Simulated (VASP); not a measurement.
## A VASP study of Zn (Zinc) (r2SCAN): structure first, properties next

Aim: relax Zn (Zinc), then compute properties on the relaxed cell. The steps: relaxing cell and atoms (r2SCAN), second relaxation, density, ELF and potential (r2SCAN), band structure (r2SCAN), total and projected DOS (r2SCAN) and optical spectrum (r2SCAN). The start is a cell from a database of measured crystal structures.

Program: VASP 6.6.1. Level of theory: r2SCAN; plane waves and PAW (Zn). Results are calculated unless marked as measured.

The database entry behind the starting cell differs from later determinations by our own check (about 0.3 % long), so it need not match the best structure at ambient conditions.

## 1. The structure

Before any relaxation, the start is as follows. Symmetry: P6_3/mmc, No. 194, hexagonal system. Conventional cell: a = 2.670 Å, b = 2.670 Å, c = 4.966 Å, α = 90.00°, β = 90.00°, γ = 120.00°. Nearest to Zn lie 12 Zn at 2.67 to 2.92 Å.

Structure file:

```cif
data_structure
_symmetry_space_group_name_H-M 'P6_3/mmc'
_symmetry_Int_Tables_number 194
_cell_length_a 2.6700
_cell_length_b 2.6700
_cell_length_c 4.9660
_cell_angle_alpha 90.000
_cell_angle_beta 90.000
_cell_angle_gamma 120.000
_cell_volume 30.66
loop_
_atom_site_label
_atom_site_type_symbol
_atom_site_symmetry_multiplicity
_atom_site_Wyckoff_symbol
_atom_site_fract_x
_atom_site_fract_y
_atom_site_fract_z
_atom_site_occupancy
Zn1 Zn 2 c 0.33333 0.66667 0.25000 1
```

## 2. Relaxing cell and atoms (r2SCAN)

Properties are meant for the cell that this level of theory prefers, so cell and atoms are relaxed first (ISIF = 3) until forces and stress are small; EDIFFG sets the threshold. r2SCAN adds the kinetic-energy density, costs more than a GGA and is run with LASPH.

Input file INCAR:

```
SYSTEM = Zn
PREC = Accurate
ENCUT = 400
EDIFF = 1E-06
NELM = 100
ISMEAR = 1
SIGMA = 0.2
LREAL = .FALSE.
ALGO = Normal
METAGGA = R2SCAN
LASPH = .TRUE.
NBANDS = 18
LORBIT = 11
LWAVE = .FALSE.
LCHARG = .FALSE.
KPAR = 2
IBRION = 2
NSW = 60
ISIF = 3
EDIFFG = -0.01
```

Input file POSCAR:

```
Zn
1.0
    2.6700000000      0.0000000000      0.0000000000
   -1.3350000000      2.3122878281      0.0000000000
    0.0000000000      0.0000000000      4.9660000000
Zn
2
Direct
    0.3333333333      0.6666666667      0.2500000000
    0.6666666667      0.3333333333      0.7500000000
```

Input file KPOINTS:

```
Automatic mesh
0
Gamma
8 8 4
0 0 0
```

PAW data sets: Zn (PBE family, release 64).

Command:

```
$ mpirun -np 2 vasp_std
```

The program printed:

```text
[banner, memory and clock lines left out]
running    2 mpi-ranks, on    1 nodes
 distrk:  each k-point on    1 cores,    2 groups
 distr:  one band on    1 cores,    1 groups

 POSCAR found type information on POSCAR Zn
 POSCAR found :  1 types and       2 ions
|                                                                             |
|               ----> ADVICE to this user running VASP <----                  |
|                                                                             |
|     You enforced a specific xc type in the INCAR file but a different       |
|     [... a line on the potential file left out ...]
|     I HOPE YOU KNOW WHAT YOU ARE DOING!                                     |
|                                                                             |

 LDA part: xc-table for (None), standard interpolation
 POSCAR, INCAR and KPOINTS ok, starting setup
 FFT: planning ... GRIDC
 FFT: planning ... GRID_SOFT
 FFT: planning ... GRID
 WAVECAR not read
 entering main loop
       N       E                     dE             d eps       ncg     rms          rms(c)
DAV:   1     0.813887716865E+02    0.81389E+02   -0.11080E+04  1112   0.181E+03
DAV:   2    -0.164529155780E+02   -0.97842E+02   -0.95169E+02  1084   0.275E+02
DAV:   3    -0.207836440324E+02   -0.43307E+01   -0.43197E+01  1226   0.662E+01
DAV:   4    -0.208094726450E+02   -0.25829E-01   -0.25823E-01  1220   0.517E+00
DAV:   5    -0.208095111873E+02   -0.38542E-04   -0.38542E-04  1178   0.177E-01    0.395E+00
DAV:   6    -0.177367151730E+02    0.30728E+01   -0.21555E+00  1144   0.296E+01    0.399E+00
DAV:   7    -0.177181403668E+02    0.18575E-01   -0.11287E-01  1384   0.689E+00    0.233E+00
DAV:   8    -0.177406038296E+02   -0.22463E-01   -0.65104E-02  1356   0.410E+00    0.431E-01
DAV:   9    -0.177385989345E+02    0.20049E-02   -0.26070E-02  1174   0.328E+00    0.166E-01
DAV:  10    -0.177383552139E+02    0.24372E-03   -0.96221E-04  1212   0.468E-01    0.104E-01
DAV:  11    -0.177380914765E+02    0.26374E-03   -0.72035E-04  1414   0.532E-01    0.106E-02
DAV:  12    -0.177380833849E+02    0.80916E-05   -0.70793E-05  1340   0.127E-01    0.148E-02
DAV:  13    -0.177380905941E+02   -0.72092E-05   -0.28159E-05  1174   0.105E-01    0.365E-03
DAV:  14    -0.177380904320E+02    0.16211E-06   -0.96906E-07   692   0.198E-02
   1 F= -.17738090E+02 E0= -.17737277E+02  d E =-.177381E+02
 curvature:   0.00 expect dE= 0.000E+00 dE for cont linesearch  0.000E+00
 trial: gam= 0.00000 g(F)=  0.220E-45 g(S)=  0.768E-01 ort = 0.000E+00 (trialstep = 0.100E+01)
 search vector abs. value=  0.768E-01
 bond charge predicted
       N       E                     dE             d eps       ncg     rms          rms(c)
DAV:   1    -0.198030825806E+02   -0.20650E+01   -0.17765E+01  1152   0.768E+01    0.104E+01
DAV:   2    -0.180059716206E+02    0.17971E+01   -0.65435E+00  1160   0.619E+01    0.311E+00
DAV:   3    -0.178526236437E+02    0.15335E+00   -0.30163E-01  1346   0.102E+01    0.179E+00
DAV:   4    -0.177803984005E+02    0.72225E-01   -0.20201E-02  1394   0.243E+00    0.210E-01
DAV:   5    -0.177801815607E+02    0.21684E-03   -0.36194E-03  1374   0.676E-01    0.565E-02
DAV:   6    -0.177802895783E+02   -0.10802E-03   -0.18412E-04  1124   0.120E-01    0.215E-02
DAV:   7    -0.177803181056E+02   -0.28527E-04   -0.44668E-05  1174   0.675E-02    0.581E-03
DAV:   8    -0.177803244134E+02   -0.63078E-05   -0.64287E-06  1146   0.186E-02    0.205E-03
DAV:   9    -0.177803235425E+02    0.87094E-06   -0.87733E-07   866   0.800E-03
   2 F= -.17780324E+02 E0= -.17779900E+02  d E =-.422331E-01
[... from here on, the cycles between the ionic steps are left out ...]
   3 F= -.17780297E+02 E0= -.17779838E+02  d E =-.422065E-01
   4 F= -.17798996E+02 E0= -.17798252E+02  d E =-.186994E-01
   5 F= -.17803337E+02 E0= -.17803572E+02  d E =-.230398E-01
   6 F= -.17821022E+02 E0= -.17821123E+02  d E =-.407250E-01
   7 F= -.17821156E+02 E0= -.17821160E+02  d E =-.408593E-01
   8 F= -.17826550E+02 E0= -.17827720E+02  d E =-.462529E-01
   9 F= -.17826653E+02 E0= -.17826849E+02  d E =-.463556E-01
  10 F= -.17826872E+02 E0= -.17827291E+02  d E =-.465754E-01
  11 F= -.17826206E+02 E0= -.17826101E+02  d E =0.666715E-03
  12 F= -.17830309E+02 E0= -.17830214E+02  d E =-.343617E-02
  13 F= -.17830278E+02 E0= -.17830161E+02  d E =-.340554E-02
  14 F= -.17830297E+02 E0= -.17830184E+02  d E =-.342437E-02
  15 F= -.17830466E+02 E0= -.17830410E+02  d E =-.169551E-03
  16 F= -.17830500E+02 E0= -.17830418E+02  d E =-.203683E-03
 curvature:  -0.20 expect dE=-0.409E-05 dE for cont linesearch -0.375E-05
 ZBRENT: interpolating
 opt :   1.0204  next Energy=   -17.830510 (dE=-0.213E-03)
 bond charge predicted
       N       E                     dE             d eps       ncg     rms          rms(c)
DAV:   1    -0.178306534609E+02   -0.15297E-03   -0.21650E-03  1178   0.644E-01    0.839E-02
DAV:   2    -0.178305101162E+02    0.14334E-03   -0.27879E-04  1322   0.362E-01    0.389E-02
DAV:   3    -0.178304966709E+02    0.13445E-04   -0.76432E-06  1338   0.544E-02    0.189E-02
DAV:   4    -0.178304951302E+02    0.15406E-05   -0.42381E-06  1240   0.443E-02    0.152E-03
DAV:   5    -0.178304949158E+02    0.21438E-06   -0.21085E-06   674   0.158E-02
  17 F= -.17830495E+02 E0= -.17830424E+02  d E =-.198204E-03
 curvature:  -0.49 expect dE=-0.103E-06 dE for cont linesearch -0.994E-07
 trial: gam= 0.00000 g(F)=  0.434E-44 g(S)=  0.212E-06 ort =-0.105E-04 (trialstep = 0.119E+01)
 search vector abs. value=  0.212E-06
 reached required accuracy - stopping structural energy minimisation
```

It took 2.1 min on 2 MPI ranks of Intel Xeon 6975P-C (Granite Rapids), shared host; peak memory 0.27 GiB.

The logs omit lines about the potential files and the build; timing stands in the text.

Parts of OUTCAR (step 2):

```text
ion  position               nearest neighbor table
   1  0.333  0.667  0.250-   2 2.92   2 2.92   2 2.92   2 2.92   2 2.92   2 2.92
   2  0.667  0.333  0.750-   1 2.92   1 2.92   1 2.92   1 2.92   1 2.92   1 2.92

  LATTYP: Found a hexagonal cell.
 ALAT       =     2.6700000000
 C/A-ratio  =     1.8599250936

 Subroutine GETGRP returns: Found 24 space group operations
 (whereof 12 operations were pure point group operations)

The static configuration has the point symmetry D_3d.
 The point group associated with its full space group is D_6h.

 Found     30 irreducible k-points:

   k-points           NKPTS =     30   k-points in BZ     NKDIM =     30   number of bands    NBANDS=     18

   dimension x,y,z NGX =    18 NGY =   18 NGZ =   32
   dimension x,y,z NGXF=    36 NGYF=   36 NGZF=   64

   ENCUT  =  400.0 eV  29.40 Ry    5.42 a.u.   4.35  4.35  8.10*2*pi/ulx,y,z

   NELECT =      24.0000    total number of electrons

 k-points in reciprocal lattice and weights: Automatic mesh
   0.00000000  0.00000000  0.00000000       0.004
   0.12500000  0.00000000  0.00000000       0.023
   0.25000000  0.00000000  0.00000000       0.023
   0.37500000 -0.00000000  0.00000000       0.023
   0.50000000  0.00000000  0.00000000       0.012
   0.12500000  0.12500000  0.00000000       0.023
   0.25000000  0.12500000  0.00000000       0.047
   0.37500000  0.12500000  0.00000000       0.047
   0.25000000  0.25000000  0.00000000       0.023
[...]
0.25000000  0.25000000  0.50000000       0.023
   0.37500000  0.25000000  0.50000000       0.023

 average (electrostatic) potential at core
       1 -42.0237       2 -42.0237

 E-fermi :   3.7031

 k-point     1 :       0.0000    0.0000    0.0000
  band No.  band energies     occupation
    ...
      9      -4.3193      2.00000
     10      -3.9294      2.00000
     11      -3.9293      2.00000
     12      -0.0678      2.00000
     13       1.9722      2.00000
     14      20.7122      0.00000
     15      20.7126      0.00000
     16      22.5687      0.00000
     17      22.5816      0.00000
     18      23.0116      0.00000

 k-point     2 :       0.1250    0.0000    0.0000
  band No.  band energies     occupation
    ...
      9      -4.3709      2.00000
     10      -4.1538      2.00000
     11      -3.9132      2.00000
     12       0.6838      2.00000
     13       2.2398      2.00000
     14      15.5835      0.00000
     15      18.0841      0.00000
     16      20.3153      0.00000
     17      23.0558      0.00000
     18      23.0967      0.00000

 k-point     3 :       0.2500    0.0000    0.0000
  band No.  band energies     occupation
    ...
      9      -4.2292      2.00000
     10      -4.1708      2.00000
     11      -3.8890      2.00000
     12       2.5460      2.00000
     13       3.1534      2.00071
     14       9.8115      0.00000
     15      15.4768      0.00000
     16      17.4903      0.00000
     17      17.7150      0.00000
     18      18.8897      0.00000

  Total       -0.0000281     -0.0000281     -0.0029635     -0.0000000     -0.0000000      0.0000000
  in kB       -0.0016023     -0.0016023     -0.1688072     -0.0000000     -0.0000000      0.0000000
  external PRESSURE =      -0.0573373 kB  Pullay stress =       0.0000000 kB

  energy-cutoff  :      400.00
  volume of cell :       28.13
      direct lattice vectors                 reciprocal lattice vectors
     2.690379084  0.000000000  0.000000000     0.371694831  0.214598111  0.000000000
    -1.345189542  2.329936632 -0.000000000    -0.000000000  0.429196222  0.000000000
     0.000000000 -0.000000000  4.487144788    -0.000000000  0.000000000  0.222858866

 POSITION                                       TOTAL-FORCE (eV/Angst)
 -----------------------------------------------------------------------------------
     -0.00000      1.55329      1.12179        -0.000000     -0.000000      0.000000
      1.34519      0.77665      3.36536         0.000000      0.000000     -0.000000
 -----------------------------------------------------------------------------------
    total drift:                               -0.000000      0.000000      0.000000

  FREE ENERGIE OF THE ION-ELECTRON SYSTEM (eV)
  ---------------------------------------------------
  free  energy   TOTEN  =       -17.8304949158 eV

  energy  without entropy=      -17.8302808786  energy(sigma->0) =      -17.83042357

 reached required accuracy - stopping structural energy minimisation

 total charge
# of ion       s       p       d       tot
------------------------------------------
    1        0.582   0.505   9.736  10.824
    2        0.582   0.505   9.736  10.824
--------------------------------------------------
tot          1.165   1.010  19.473  21.647

[... 3 further parts left out ...]
```

CONTCAR:

```
Zn
   1.00000000000000
     2.6903790836053800    0.0000000000000000    0.0000000000000000
    -1.3451895418026900    2.3299366322080211   -0.0000000000000000
     0.0000000000000000   -0.0000000000000000    4.4871447876155708
  Zn
     2
Direct
     0.3333333332999970    0.6666666667000030    0.2500000000000000
     0.6666666667000030    0.3333333332999970    0.7500000000000000
```

The k-mesh is coarse for a metal. The PAW data sets were made with PBE, which is usual practice but a small mismatch for other functionals. After so large a change of volume the plane waves of the start cell no longer fit, so the final stress carries a basis-set error. The run keeps the 24 symmetry operations of its start, so it cannot find a distortion of lower symmetry.

Step by step:

```csv
step,energy less that of the first step (eV),largest force (eV/Å),pressure (GPa),volume (Å³)
1,0.0000,0.0000,-5.22,30.66
2,-0.0422,0.0000,0.98,28.49
3,-0.0422,0.0000,0.75,28.55
4,-0.0609,0.0000,0.58,28.21
5,-0.0652,0.0000,4.45,27.12
6,-0.0829,0.0000,1.48,27.78
7,-0.0831,0.0000,3.16,27.35
8,-0.0885,0.0000,2.24,27.60
9,-0.0886,0.0000,2.43,27.51
10,-0.0888,0.0000,2.32,27.55
11,-0.0881,0.0000,-1.38,28.56
12,-0.0922,0.0000,0.52,27.99
13,-0.0922,0.0000,0.19,28.07
14,-0.0922,0.0000,0.24,28.05
15,-0.0924,0.0000,-0.07,28.14
16,-0.0924,0.0000,0.06,28.11
17,-0.0924,0.0000,-0.01,28.13
```

```csv
"conventional cell, symmetrised",before,after,change
a (Å),2.670,2.690,+0.8 %
b (Å),2.670,2.690,+0.8 %
c (Å),4.966,4.487,-9.6 %
volume (Å³/atom),15.33,14.06,-8.3 %
```

The relaxed structure:

```xyz
2
Lattice="2.6904 0.0000 0.0000 -1.3452 2.3299 0.0000 0.0000 0.0000 4.4871" Properties=species:S:1:pos:R:3 pbc="T T T"
Zn    0.0000    1.5533    1.1218
Zn    1.3452    0.7766    3.3654
```

This step gave:

```
electrons                       : 24
bands                           : 18
irreducible k-points            : 30
symmetry operations             : 24
free energy (TOTEN)             : -17.83 eV
energy at zero smearing         : -17.83 eV
Fermi energy                    : 3.703 eV
pressure                        : -0.005734 GPa
metallic                        : yes
SCF cycles over all ionic steps : 128
```

It ends with forces that vanish by symmetry and a pressure of -0.01 GPa. The volume lies -8.3 % from that of the database's start, which holds the thermal and zero-point expansion of its experiment.

## Going back: too coarse a k mesh for zinc's shape

The run discussed here is shown in a later part, not in this one.

The cell relaxation of Zn at r2SCAN with a starting volume of 14.06 Å³ an atom has an 8×8×5 mesh, and ends at c/a = 1.653, where about 1.86 is measured. Zinc's energy changes very little with c/a, and its unusually long axis comes from details of the Fermi surface. On a coarse mesh the sampling error is larger than that, and makes false minima. VASP doesn't warn of it.

Below, "first run" is the cell relaxation of Zn at r2SCAN with a starting volume of 14.06 Å³ an atom, whose input and log are not printed here. The reruns start where that run ended, on denser meshes, with tighter thresholds and a higher cutoff for a clean stress. Each is started again from its own end until its cell changes by under 0.1 %. Changes from the first run's INCAR to the rerun's:

```diff
-ENCUT = 400
+ENCUT = 520
-EDIFF = 1E-06
+EDIFF = 1E-08
-KPAR = 2
+KPAR = 32
-NSW = 60
+NSW = 80
-EDIFFG = -0.01
+EDIFFG = -0.002
```

The rerun's KPOINTS:

```
Automatic mesh
0
Gamma
46 46 24
0 0 0
```

KPAR sets how the ranks divide the work, and VASP may round the number of bands up to suit it. Started by `mpirun -np 32 vasp_std`, the last run ends with:

```text
DAV:  16    -0.177990978493E+02    0.11732E-06   -0.53774E-09 65272   0.787E-04    0.173E-04
DAV:  17    -0.177990979778E+02   -0.12854E-06   -0.33394E-09 48704   0.119E-03    0.577E-05
DAV:  18    -0.177990979861E+02   -0.82637E-08   -0.18744E-10 48192   0.204E-04
   1 F= -.17799098E+02 E0= -.17798948E+02  d E =-.177991E+02
 curvature:   0.00 expect dE= 0.000E+00 dE for cont linesearch  0.000E+00
 trial: gam= 0.00000 g(F)=  0.166E-46 g(S)=  0.226E-07 ort = 0.000E+00 (trialstep = 0.100E+01)
 search vector abs. value=  0.227E-07
 reached required accuracy - stopping structural energy minimisation
```

The runs side by side:

| run | ENCUT (eV) | k mesh | lattice constant a (Å) | lattice constant c (Å) | c/a | wall time |
| --- | --- | --- | --- | --- | --- | --- |
| first run | 400 | 8×8×5 | 2.699 | 4.462 | 1.653 | 54 s on 2 ranks |
| the same again | 400 | 8×8×5 | 2.699 | 4.462 | 1.653 | 75 s on 2 ranks |
| test | 520 | 20×20×12 | 2.653 | 4.675 | 1.762 | 10 min on 8 ranks, 2 runs |
| test | 520 | 26×26×14 | 2.642 | 4.735 | 1.792 | 13 min on 16 ranks, 2 runs |
| test | 520 | 36×36×20 | 2.616 | 4.894 | 1.871 | 25 min on 16 ranks, 3 runs |
| rerun | 520 | 46×46×24 | 2.614 | 4.903 | 1.876 | 26 min on 32 ranks, 3 runs |

The series hasn't fully settled: over its last three rows the lattice constant a still varies by 0.027 Å, the lattice constant c still varies by 0.168 Å and c/a still varies by 0.083, so the rerun is uncertain by about that much. The first run was on 2 MPI ranks of Intel Xeon 6975P-C (Granite Rapids), shared host. The later ones used another build of VASP 6.6.1, on AMD EPYC (Zen 3 and Zen 4) in virtual machines on shared hosts, so their times compare only roughly.

The lattice constant a goes from 2.699 to 2.614 Å (-3.1 %), the lattice constant c goes from 4.462 to 4.903 Å (+9.9 %) and c/a goes from 1.653 to 1.876 (+13.4 %). The short axis came from the settings, and isn't this functional's prediction for zinc. Other numbers and conclusions above that rest on the first settings weren't redone in this section, and may shift too.

(Continued in part 2 of 3.)

[Lines on the potential files, build, host, timing and source positions are cut from VASP's logs without a mark.]

[Logs are printed without paths, hosts, clocks, repeated set-up lines and the standing remarks that a program may print on its own settings, such as how far it seeks lower states.]

[Hosts, paths, dates, database ids (printed as entryN), source tags and the programs' standing remarks are cut or masked in the printed files.]

[In band tables of VASP the shares of atoms and orbitals are scaled to a sum of 1 inside the atoms' spheres.]
